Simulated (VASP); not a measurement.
ZrAl3N4: relaxation of cell and atoms with PBE

ZrAl3N4:

```
CELL_PARAMETERS angstrom
4.71637 0.00000 0.00000
0.00000 4.71637 0.00000
0.00000 0.00000 4.71637
ATOMIC_POSITIONS crystal
Zr 0.50000 0.50000 0.50000
Al 0.00000 0.50000 0.00000
Al 0.50000 0.00000 0.00000
Al 0.00000 0.00000 0.50000
N 0.00000 0.00000 0.00000
N 0.50000 0.00000 0.50000
N 0.00000 0.50000 0.50000
N 0.50000 0.50000 0.00000
```

- Program: VASP 6.6.1
- Task: relaxation of cell and atoms
- Functional: PBE
- Potentials or basis: VASP PAW PBE potentials, release 64 (Zr_sv, Al, N)
- Cutoff: 600 eV
- k mesh: 4 × 4 × 4
- Occupations: gaussian, width 0.1 eV
- Spin: no spin polarisation
- Dipole correction: no
- Further INCAR settings: ALGO = Normal; EDIFF = 1e-07; IBRION = 2; EDIFFG = -0.04; NSW = 90; ISIF = 3

```json
{
  "Relaxed volume": "9.90 Å³/atom",
  "Relaxed cell": "a = 4.294 Å, b = 4.294 Å, c = 4.294 Å, α = 90.00°, β = 90.00°, γ = 90.00°",
  "Space group after relaxing (to 0.05 Å)": "Pm-3m (No. 221)",
  "Energy gained by relaxing": "412.9 meV/atom",
  "Ionic steps": "4",
  "Pressure after relaxing": "0.1 GPa"
}
```

Step by step:
| step | energy change (eV) | largest force (eV/Å) | pressure (GPa) | volume (Å³) |
| --- | --- | --- | --- | --- |
| 1 | 0.0000 | 0.0000 | -32.84 | 104.91 |
| 2 | -2.2219 | 0.0000 | 38.92 | 69.16 |
| 3 | -3.3018 | 0.0000 | -1.12 | 79.65 |
| 4 | -3.3032 | 0.0000 | 0.11 | 79.19 |

Final structure:
```
Zr Al N
1.0
     4.29431    0.00000    0.00000
     0.00000    4.29431    0.00000
     0.00000    0.00000    4.29431
Zr Al N
1 3 4
Direct
  0.50000 0.50000 0.50000
  0.00000 0.50000 0.00000
  0.50000 0.00000 0.00000
  0.00000 0.00000 0.50000
  0.00000 0.00000 0.00000
  0.50000 0.00000 0.50000
  0.00000 0.50000 0.50000
  0.50000 0.50000 0.00000
```

Levels at points of the mesh, in eV from the Fermi level:
```tsv
k point	band 17	band 18	band 19	band 20	band 21	band 22	band 23	band 24
(0.00, 0.00, 0.00)	-4.63	-3.24	-3.24	-3.24	-1.61	-1.61	-1.61	-0.73
(0.50, 0.00, 0.00)	-5.25	-5.25	-3.65	-3.65	-1.19	1.80	1.80	2.21
(0.50, 0.50, 0.00)	-4.61	-4.44	-4.44	-4.18	1.91	1.91	2.38	3.38
(0.50, 0.50, 0.50)	-4.71	-4.56	-4.56	-4.56	1.19	1.74	1.74	1.74
```

Run time: 2 min on 1 thread of Intel(R) Xeon(R) Platinum 8375C CPU @ 2.90GHz (Ice Lake), on a shared host, peak memory 0.26 GiB.

Caveat: the volume moved by over 15 % at a fixed basis, so the end points are rough; the bands computed are all filled at some k points, so no gap is given.

Follow-up:

There is a warning in the output of the VASP run above:

```
Your highest band is occupied at some k-points! Unless you are
performing a calculation for an insulator or semiconductor, without
unoccupied bands, you have included TOO FEW BANDS!! Please increase
the parameter NBANDS in file INCAR to ensure that the highest band
is unoccupied at all k-points. It is always recommended to include
a few unoccupied bands to accelerate the convergence of
molecular-dynamics runs (even for insulators or semiconductors),
since the presence of unoccupied bands improves wavefunction
prediction and helps to suppress 'band-crossings'.
```

With 25 bands the highest one wasn't always empty. A run without an empty band can't tell whether further states should be occupied, and if they should, its results are off.

So the calculation was run again with this line in the INCAR, all else as before:

```
NBANDS = 35
```

The warning no longer appears.

|  | first run | second run |
| --- | --- | --- |
| energy per atom, σ → 0 (eV) | -7.6095 | -7.6124 |
| relaxed volume per atom (Å³) | 9.90 | 9.91 |
| relaxed length of the first cell vector (Å) | 4.294 | 4.296 |

With the change the energy per atom falls by 0.0029 eV. As far as this setting goes, the second run's values are the better ones. But the second run ends far from its input cell, whose plane waves it kept, so it should be relaxed again from there. The other settings and the input cell are as before, and weren't tested.

Both runs used VASP 6.6.1, the later one in a build with local bug fixes that don't change this comparison. The second took 103 s on one core of an Intel Xeon 6975P-C, on a shared host.

The calculation was launched with:

```sh
cat potpaw_PBE.64/Zr_sv/POTCAR potpaw_PBE.64/Al/POTCAR potpaw_PBE.64/N/POTCAR > POTCAR
mpirun -np 1 vasp_std > vasp.out
```
